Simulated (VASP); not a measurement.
# Hf3SnS4 (P3m1) in VASP: further runs

One composition, Hf3SnS4, is run at these levels: PBE; tasks: single point, relaxation of cell and atoms.

Program: VASP 6.6.1. These are calculated values, not measurements. Logs are shortened: lines on timing, memory, paths and dates and some standing lists are left out, and cuts for length are marked.

### Step 1. Starting point

Symmetry: P3m1, No. 156, trigonal system. Conventional cell: a = 3.611 Å, b = 3.611 Å, c = 17.495 Å, α = 90.00°, β = 90.00°, γ = 120.00°. Hf (site symmetry 3m) has 6 S at 2.55 Å as nearest neighbours. Hf (site symmetry 3m) has 3 S at 2.50 Å as nearest neighbours. Hf (site symmetry 3m) has 3 S at 2.50 Å as nearest neighbours. Around Sn (site symmetry 3m) lie 6 Hf at 3.03 to 3.04 Å. S (site symmetry 3m) is surrounded by 3 Hf at 2.55 Å. S (site symmetry 3m) has 3 Hf at 2.55 Å as nearest neighbours. S (site symmetry 3m) has 3 Hf at 2.50 Å as nearest neighbours. S (site symmetry 3m) is surrounded by 3 Hf at 2.50 Å.

The cell was built by a generator and needn't be a form met in nature.

### Step 2. Single point, PBE

INCAR reads:

```
SYSTEM = Hf3SnS4
PREC = Normal
ENCUT = 520
EDIFF = 1E-5
ISMEAR = 0
SIGMA = 0.15
LREAL = Auto
LASPH = .TRUE.
NELM = 80
ALGO = Fast
ISIF = 2
LWAVE = .FALSE.
LCHARG = .FALSE.
GGA = PE
NBANDS = 44
KPAR = 4
```

KPOINTS reads:

```
Automatic mesh
0
G
  7 7 2
  0 0 0
```

POSCAR reads:

```
Hf3SnS4
1.0
    3.6112710000      0.0000000000      0.0000000000
   -1.8056350000      3.1274520000      0.0000000000
    0.0000000000      0.0000000000     17.4954300000
Hf Sn S
3 1 4
Direct
    0.6666670000      0.3333330000      0.0007190000
    0.3333330000      0.6666670000      0.3735390000
    0.3333330000      0.6666670000      0.6256300000
    0.0000000000      0.0000000000      0.4996010000
    0.0000000000      0.0000000000      0.9171600000
    0.3333330000      0.6666670000      0.0841890000
    0.6666670000      0.3333330000      0.2946190000
    0.6666670000      0.3333330000      0.7045710000
```

Potentials or basis: VASP PAW PBE potentials, release 64 (Hf_pv, Sn_d, S).

Command:

```
$ cat potpaw_PBE.64/Hf_pv/POTCAR potpaw_PBE.64/Sn_d/POTCAR potpaw_PBE.64/S/POTCAR > POTCAR
$ mpirun -np 4 vasp_std > vasp.out
```

OUTCAR:

```text
SYSTEM = Hf3SnS4
   PREC = Normal
   ENCUT = 520
   EDIFF = 1E-5
   ISMEAR = 0
   LREAL = Auto
   LASPH = .TRUE.
   NELM = 80
   ISIF = 2
   GGA = PE

 ion  position               nearest neighbor table
   1  0.667  0.333  0.001-   6 2.55   6 2.55   6 2.55   5 2.55   5 2.55   5 2.55
   2  0.333  0.667  0.374-   7 2.50   7 2.50   7 2.50   4 3.04   4 3.04   4 3.04
   3  0.333  0.667  0.626-   8 2.50   8 2.50   8 2.50   4 3.03   4 3.03   4 3.03
   4  0.000  0.000  0.500-   3 3.03   3 3.03   3 3.03   2 3.04   2 3.04   2 3.04
   5  0.000  0.000  0.917-   1 2.55   1 2.55   1 2.55
   6  0.333  0.667  0.084-   1 2.55   1 2.55   1 2.55
   7  0.667  0.333  0.295-   2 2.50   2 2.50   2 2.50
   8  0.667  0.333  0.705-   3 2.50   3 2.50   3 2.50

  LATTYP: Found a hexagonal cell.
 ALAT       =     3.6112710000
 C/A-ratio  =     4.8446738004

  Lattice vectors:

 A1 = (   3.6112710000,   0.0000000000,   0.0000000000)
 A2 = (  -1.8056350000,   3.1274520000,   0.0000000000)
 A3 = (   0.0000000000,   0.0000000000,  17.4954300000)

Analysis of symmetry for initial positions (statically):
=====================================================================
 Subroutine PRICEL returns:
 Original cell was already a primitive cell.

 Routine SETGRP: Setting up the symmetry group for a
 hexagonal supercell.

 Subroutine GETGRP returns: Found  6 space group operations
 (whereof  6 operations were pure point group operations)
 out of a pool of 24 trial point group operations.

The static configuration has the point symmetry C_3v.

Analysis of symmetry for dynamics (positions and initial velocities):
=====================================================================
 Subroutine PRICEL returns:
 Original cell was already a primitive cell.

 Routine SETGRP: Setting up the symmetry group for a
 hexagonal supercell.

 Subroutine GETGRP returns: Found  6 space group operations
 (whereof  6 operations were pure point group operations)
 out of a pool of 24 trial point group operations.

The dynamic configuration has the point symmetry C_3v.

 Subroutine INISYM returns: Found  6 space group operations
 (whereof  6 operations are pure point group operations),
 and found     1 'primitive' translations

----------------------------------------------------------------------------------------

                                     Primitive cell

  volume of cell :     197.5947

  direct lattice vectors                    reciprocal lattice vectors
     3.611271000  0.000000000  0.000000000     0.276910816  0.159874512  0.000000000
    -1.805635000  3.127452000  0.000000000     0.000000000  0.319749112  0.000000000
     0.000000000  0.000000000 17.495430000     0.000000000  0.000000000  0.057157783

  length of vectors
     3.611271000  3.611270381 17.495430000     0.319749057  0.319749112  0.057157783

  position of ions in fractional coordinates (direct lattice)
     0.666667000  0.333333000  0.000719000
     0.333333000  0.666667000  0.373539000
     0.333333000  0.666667000  0.625630000
     0.000000000  0.000000000  0.499601000
     0.000000000  0.000000000  0.917160000
     0.333333000  0.666667000  0.084189000
     0.666667000  0.333333000  0.294619000
     0.666667000  0.333333000  0.704571000

  ion indices of the primitive-cell ions
   primitive index   ion index
                 1           1
                 2           2
                 3           3
                 4           4
                 5           5
                 6           6
                 7           7
                 8           8

----------------------------------------------------------------------------------------

 KPOINTS: Automatic mesh

Automatic generation of k-mesh.
 Grid dimensions read from file:
 generate k-points for:    7    7    2

 Generating k-lattice:

  Cartesian coordinates                     Fractional coordinates (reciprocal lattice)
     0.039558688  0.022839216  0.000000000     0.142857143  0.000000000  0.000000000
     0.000000000  0.045678445  0.000000000     0.000000000  0.142857143  0.000000000
     0.000000000  0.000000000  0.028578892     0.000000000  0.000000000  0.500000000

  Length of vectors
     0.045678437  0.045678445  0.028578892

  Shift w.r.t. Gamma in fractional coordinates (k-lattice)
     0.000000000  0.000000000  0.000000000

 Subroutine IBZKPT returns following result:
 ===========================================

 Found     16 irreducible k-points:

 Following reciprocal coordinates:
            Coordinates               Weight
  0.000000  0.000000  0.000000      1.000000
  0.142857 -0.000000  0.000000      6.000000
  0.285714 -0.000000  0.000000      6.000000
  0.428571 -0.000000  0.000000      6.000000
  0.142857  0.142857  0.000000      6.000000
  0.285714  0.142857  0.000000     12.000000
[... 8 lines left out ...]
  0.428571  0.142857  0.500000      6.000000
  0.285714  0.285714  0.500000      6.000000
   k-points           NKPTS =     16   k-points in BZ     NKDIM =     16   number of bands    NBANDS=     44
   number of dos      NEDOS =    301   number of ions     NIONS =      8
   total plane-waves  NPLWV =  39200
   dimension x,y,z NGX =    20 NGY =   20 NGZ =   98
   dimension x,y,z NGXF=    40 NGYF=   40 NGZF=  196
   ions per type =               3   1   4
   NGX,Y,Z   is equivalent  to a cutoff of   9.21,  9.21,  9.31 a.u.
   NGXF,Y,Z  is equivalent  to a cutoff of  18.41, 18.41, 18.62 a.u.
 SYSTEM =  Hf3SnS4
   PREC   = normal    normal or accurate (medium, high low for compatibility)
   ISTART =      0    job   : 0-new  1-cont  2-samecut
   ICHARG =      2    charge: 1-file 2-atom 10-const
   ISPIN  =      1    spin polarized calculation?
   LNONCOLLINEAR =      F non collinear calculations
   LSORBIT =      F    spin-orbit coupling
   LASPH  =      T    aspherical Exc in radial PAW
   ENCUT  =  520.0 eV  38.22 Ry    6.18 a.u.   6.71  6.71 32.53*2*pi/ulx,y,z
   NELM   =     80;   NELMIN=  2; NELMDL= -5     # of ELM steps
   EDIFF  = 0.1E-04   stopping-criterion for ELM
   LREAL  =      T    real-space projection
   EDIFFG = 0.1E-03   stopping-criterion for IOM
   NSW    =      0    number of steps for IOM
   IBRION =     -1    ionic relax: 0-MD 1-quasi-New 2-CG
   NFREE  =      0    steps in history (QN), initial steepest desc. (CG)
   ISIF   =      2    stress and relaxation
   ISYM   =      2    0-nonsym 1-usesym 2-fastsym
   POTIM  = 0.5000    time-step for ionic-motion
   TEBEG  =    0.0;   TEEND  =   0.0 temperature during run
   PSTRESS=    0.0 pullay stress
   NELECT =      68.0000    total number of electrons
   NUPDOWN=      -1.0000    fix difference up-down
   EMIN   =  10.00;   EMAX   =-10.00  energy-range for DOS
   EFERMI =   0.00;   METHOD = LEGACY
   ISMEAR =     0;   SIGMA  =   0.15  broadening in eV -4-tet -1-fermi 0-gaus
   EFERMI_NEDOS =   21; number of points for ismear=-14 and -15
   IALGO  =     68    algorithm
   IMIX   =      4    mixing-type and parameters
     AMIX     =   0.40;   BMIX     =  1.00
     AMIX_MAG =   1.60;   BMIX_MAG =  1.00
  volume/ion in A,a.u.               =      24.70       166.68
  Fermi-wavevector in a.u.,A,eV,Ry     =   1.147236  2.167961 17.907307  1.316150
  Thomas-Fermi vector in A             =   2.283917
   LORBIT       =      0    0 simple, 1 ext, 2 COOP (PROOUT), +10 PAW based schemes
   GGA     = PE    functional components
   LHFCALC =     F    Hartree Fock is set to
   AEXX    =    0.0000 exact exchange contribution
   IVDW    =     0    specifies the selected vdW correction
   LEPSILON=     F    determine dielectric tensor
   LRPA    =     F    only Hartree local field effects (RPA)
 non-spin polarized calculation
 RMM-DIIS sequential band-by-band and
 Gauss-broadening in eV      SIGMA  =   0.15
  energy-cutoff  :      520.00
  volume of cell :      197.59
 maximum number of plane-waves:      5370
   NGX = 13   NGY = 13   NGZ = 65

 number of electron      68.0000007 magnetization

 Free energy of the ion-electron system (eV)
  ---------------------------------------------------
  ext. energy  EPLUGINS =         0.00000000
  ---------------------------------------------------
  free energy    TOTEN  =       -59.92119101 eV

  energy without entropy =      -59.84909536  energy(sigma->0) =      -59.88514319

 E-fermi :   4.3126     XC(G=0):  -9.4241

 val. band max:        4.3080688263   @ k =   0.2857   0.1429   0.5000
 cond. band min:       4.3182388945   @ k =   0.4286  -0.0000   0.0000
 fundamental gap:      0.0101700682
 Fermi energy:         4.3125727507

 k-point     1 :       0.0000    0.0000    0.0000
  band No.  band energies     occupation
      1     -27.3960      2.00000
      2     -27.2877      2.00000
      3     -27.2877      2.00000
      4     -27.1746      2.00000
      5     -27.1655      2.00000
      6     -27.0868      2.00000
[... 36 lines left out ...]
     43       6.6362      0.00000
     44       7.7714      0.00000

 k-point     2 :       0.1429   -0.0000    0.0000
  band No.  band energies     occupation
      1     -27.3886      2.00000
      2     -27.3262      2.00000
      3     -27.2964      2.00000
      4     -27.1688      2.00000
      5     -27.1610      2.00000
      6     -27.1226      2.00000
[... 36 lines left out ...]
     43       7.1419      0.00000
     44       7.7858      0.00000

 k-point     3 :       0.2857   -0.0000    0.0000
  band No.  band energies     occupation
      1     -27.4118      2.00000
      2     -27.3714      2.00000
      3     -27.3158      2.00000
      4     -27.2066      2.00000
      5     -27.2057      2.00000
      6     -27.1512      2.00000
[... 600 lines left out ...]
     43       7.5385      0.00000
     44       7.7315      0.00000

 k-point    16 :       0.2857    0.2857    0.5000
  band No.  band energies     occupation
      1     -27.4481      2.00000
      2     -27.3959      2.00000
      3     -27.3527      2.00000
      4     -27.2424      2.00000
      5     -27.2419      2.00000
      6     -27.1889      2.00000
[... 36 lines left out ...]
     43       7.5898      0.00000
     44       7.8320      0.00000

------------------------ aborting loop because EDIFF is reached ----------------------------------------

  FORCE on cell =-STRESS in cart. coord.  units (eV):
  Direction    XX          YY          ZZ          XY          YZ          ZX
  --------------------------------------------------------------------------------------
  -------------------------------------------------------------------------------------
  Total        0.0644037      0.0644037     -0.2044441      0.0000000     -0.0000000      0.0000000
  in kB        0.5222108      0.5222106     -1.6577149      0.0000001     -0.0000000      0.0000000
  external PRESSURE =      -0.2044312 kB  Pullay stress =       0.0000000 kB

 VOLUME and BASIS-vectors are now :
 -----------------------------------------------------------------------------
  energy-cutoff  :      520.00
  volume of cell :      197.59
      direct lattice vectors                 reciprocal lattice vectors
     3.611271000  0.000000000  0.000000000     0.276910816  0.159874512  0.000000000
    -1.805635000  3.127452000  0.000000000     0.000000000  0.319749112  0.000000000
     0.000000000  0.000000000 17.495430000     0.000000000  0.000000000  0.057157783

 POSITION                                       TOTAL-FORCE (eV/Angst)
 -----------------------------------------------------------------------------------
      1.80564      1.04248      0.01258        -0.000000     -0.000000      0.019333
     -0.00000      2.08497      6.53523         0.000000     -0.000000     -0.033155
     -0.00000      2.08497     10.94567        -0.000000      0.000000      0.017180
      0.00000      0.00000      8.74073         0.000000     -0.000000     -0.003546
      0.00000      0.00000     16.04611         0.000000     -0.000000      0.017807
     -0.00000      2.08497      1.47292        -0.000000      0.000000     -0.007734
      1.80564      1.04248      5.15449         0.000000      0.000000      0.013517
      1.80564      1.04248     12.32677         0.000000      0.000000     -0.023403
 -----------------------------------------------------------------------------------
    total drift:                               -0.000395      0.000226     -0.031124

  FREE ENERGIE OF THE ION-ELECTRON SYSTEM (eV)
  ---------------------------------------------------
  free  energy   TOTEN  =       -59.9211910114 eV

  energy  without entropy=      -59.8490953605  energy(sigma->0) =      -59.88514319
```

It took 46 s on 4 MPI ranks of Intel Xeon Platinum 8488C (Sapphire Rapids), shared host; peak memory 0.23 GiB.

What came out:

- Free energy: -59.9212 eV
- Pressure: 0.0 GPa
- Largest force: 0.033 eV/Å
- Band gap on the k mesh: none (metal or under the smearing width)

Forces on the atoms (eV/Å):
```
Hf   0.000  0.000  0.019
Hf   0.000  0.000 -0.033
Hf   0.000  0.000  0.017
Sn   0.000  0.000 -0.004
S    0.000  0.000  0.018
S    0.000  0.000 -0.008
S    0.000  0.000  0.014
S    0.000  0.000 -0.023
```

Levels at points of the mesh, in eV from the Fermi level:
| k point | band 31 | band 32 | band 33 | band 34 | band 35 | band 36 | band 37 | band 38 |
| --- | --- | --- | --- | --- | --- | --- | --- | --- |
| (0.00, 0.00, 0.00) | -1.08 | -1.08 | 1.01 | 1.01 | 1.05 | 1.12 | 1.12 | 1.22 |
| (0.00, 0.00, 0.50) | -1.08 | -1.08 | 1.01 | 1.01 | 1.12 | 1.12 | 1.18 | 1.22 |

Caveat: this functional lacks dispersion, which binds the layers, so the pressure and a relaxed spacing across them are unreliable.

### Step 3. Relaxation of cell and atoms, PBE

This run uses another cell than the first one, of 25.78 Å³/atom, 1.044 times its volume.

Changes to INCAR since step 2:

```diff
@@ -10,3 +10,3 @@
 ALGO = Fast
-ISIF = 2
+ISIF = 3
 LWAVE = .FALSE.
@@ -14,3 +14,6 @@
 GGA = PE
-NBANDS = 44
+IBRION = 2
+NSW = 110
+EDIFFG = -0.03
+ISYM = 0
 KPAR = 4
```

KPOINTS is that of step 2.

POSCAR reads:

```
Hf3SnS4
1.0
    3.7221312000      0.0321704700      0.0408271200
   -1.8332046400      3.1004517000     -0.0215551800
    0.1977940800     -0.0063864200     17.7800926800
Hf Sn S
3 1 4
Direct
    0.6786560200      0.3270693700      0.0045099400
    0.3123417600      0.6567444400      0.3744406600
    0.3372763300      0.6535228900      0.6315641900
    0.0164762200      0.0042885400      0.4994421600
    0.0053226200      0.0182993600      0.9204928500
    0.3582795200      0.6815255200      0.0847257800
    0.6745215900      0.3492087100      0.2935872900
    0.6756470200      0.3446973900      0.7045464100
```

Potentials or basis: VASP PAW PBE potentials, release 64 (Hf_pv, Sn_d, S).

Command:

```
$ cat potpaw_PBE.64/Hf_pv/POTCAR potpaw_PBE.64/Sn_d/POTCAR potpaw_PBE.64/S/POTCAR > POTCAR
$ mpirun -np 4 vasp_std > vasp.out
```

Run time: 11 min. Hardware: 4 MPI ranks of Intel Xeon Platinum 8488C (Sapphire Rapids), shared host; peak memory 0.39 GiB.

Results (log left out):

* Free energy: -59.9240 eV
* Relaxed volume: 24.69 Å³/atom
* Relaxed cell: a = 3.616 Å, b = 3.619 Å, c = 17.421 Å, α = 89.72°, β = 90.29°, γ = 120.00°
* Space group after relaxing (to 0.05 Å): Cm (No. 8)
* Energy gained by relaxing: 31.8 meV/atom
* Ionic steps: 16
* Pressure after relaxing: 0.0 GPa
* Largest force after relaxing: 0.024 eV/Å
* Band gap on the k mesh: none (metal or under the smearing width)

Forces on the atoms (eV/Å):
```
Hf   0.009 -0.013  0.005
Hf   0.000 -0.001  0.009
Hf  -0.003 -0.013  0.010
Sn  -0.008  0.003 -0.002
S   -0.006  0.005  0.014
S   -0.004  0.007 -0.022
S    0.015  0.010  0.003
S   -0.003  0.002 -0.017
```

The path:
```csv
step,energy change (eV),largest force (eV/Å),pressure (GPa),volume (Å³)
1,0.0000,1.0002,-2.49,206.21
2,-0.1528,0.7283,2.59,194.44
3,-0.1764,0.7472,1.07,197.41
4,-0.2256,0.3947,-0.46,199.12
5,-0.2267,0.4016,-0.29,198.89
6,-0.2432,0.1541,-0.14,198.02
7,-0.2467,0.1586,-0.04,197.46
8,-0.2509,0.0725,0.13,197.10
9,-0.2513,0.0802,0.16,196.97
10,-0.2506,0.1344,0.31,196.71
11,-0.2513,0.0939,0.23,196.90
12,-0.2531,0.0812,-0.23,197.74
13,-0.2531,0.0774,-0.17,197.65
14,-0.2541,0.0481,0.07,197.25
15,-0.2542,0.0407,0.05,197.34
16,-0.2544,0.0237,0.03,197.48
```

Final structure:
```xyz
8
Lattice="3.6164 -0.0011 -0.0093 -1.8085 3.1352 0.0088 -0.0429 0.0237 17.4210" Properties=species:S:1:pos:R:3 pbc="T T T"
Hf    1.8405    1.0756    0.0527
Hf   -0.0246    2.1099    6.5294
Hf   -0.0037    2.1069   10.9211
Sn   -0.0052    0.0177    8.7232
S    -0.0121    0.0533   16.0181
S     0.0378    2.1154    1.5178
S     1.7806    1.0613    5.1498
S     1.8072    1.0563   12.2916
```

Levels at points of the mesh, in eV from the Fermi level:
| k point | band 31 | band 32 | band 33 | band 34 | band 35 | band 36 | band 37 | band 38 |
| --- | --- | --- | --- | --- | --- | --- | --- | --- |
| (0.00, 0.00, 0.00) | -1.10 | -1.10 | 0.99 | 1.00 | 1.06 | 1.09 | 1.11 | 1.19 |
| (0.00, 0.00, 0.50) | -1.10 | -1.10 | 0.99 | 1.00 | 1.09 | 1.11 | 1.19 | 1.19 |

Spin-orbit coupling is left out, which matters for the levels of Hf.

The «fundamental gap» in VASP's log is the distance between the sampled levels on either side of the Fermi energy, which even a metal has on a finite mesh.

Refining the calculation:

There is a warning in the output of the VASP runs behind these results:

```
You have a (more or less) 'small supercell' and for smaller cells
it is recommended to use the reciprocal-space projection scheme!
The real-space optimization is not efficient for small cells and it
is also less accurate ...
Therefore, set LREAL=.FALSE. in the INCAR file.
```

LREAL evaluates the projectors on a real-space grid. That approximation is meant to save time in large cells, and LREAL = .FALSE. avoids its error.

Each run in the table below was done again with the change shown and all else as before. The warning no longer appears.

| run | change | quantity | first run | second run |
| --- | --- | --- | --- | --- |
| Hf3SnS4, PBE, 7×7×2 mesh, relaxed cell | LREAL Auto → .FALSE. | energy per atom, σ → 0 (eV) | -7.4861 | -7.4854 |
| Hf3SnS4, PBE, 7×7×2 mesh, fixed geometry | LREAL Auto → .FALSE. | energy per atom, σ → 0 (eV) | -7.4856 | -7.4850 |

The values in the table hardly move, which could only be known by checking.

All runs used VASP 6.6.1, the later ones in a build with local bug fixes. The second runs took 88 s to 21 min each on one core of an Intel Xeon, on a shared host.
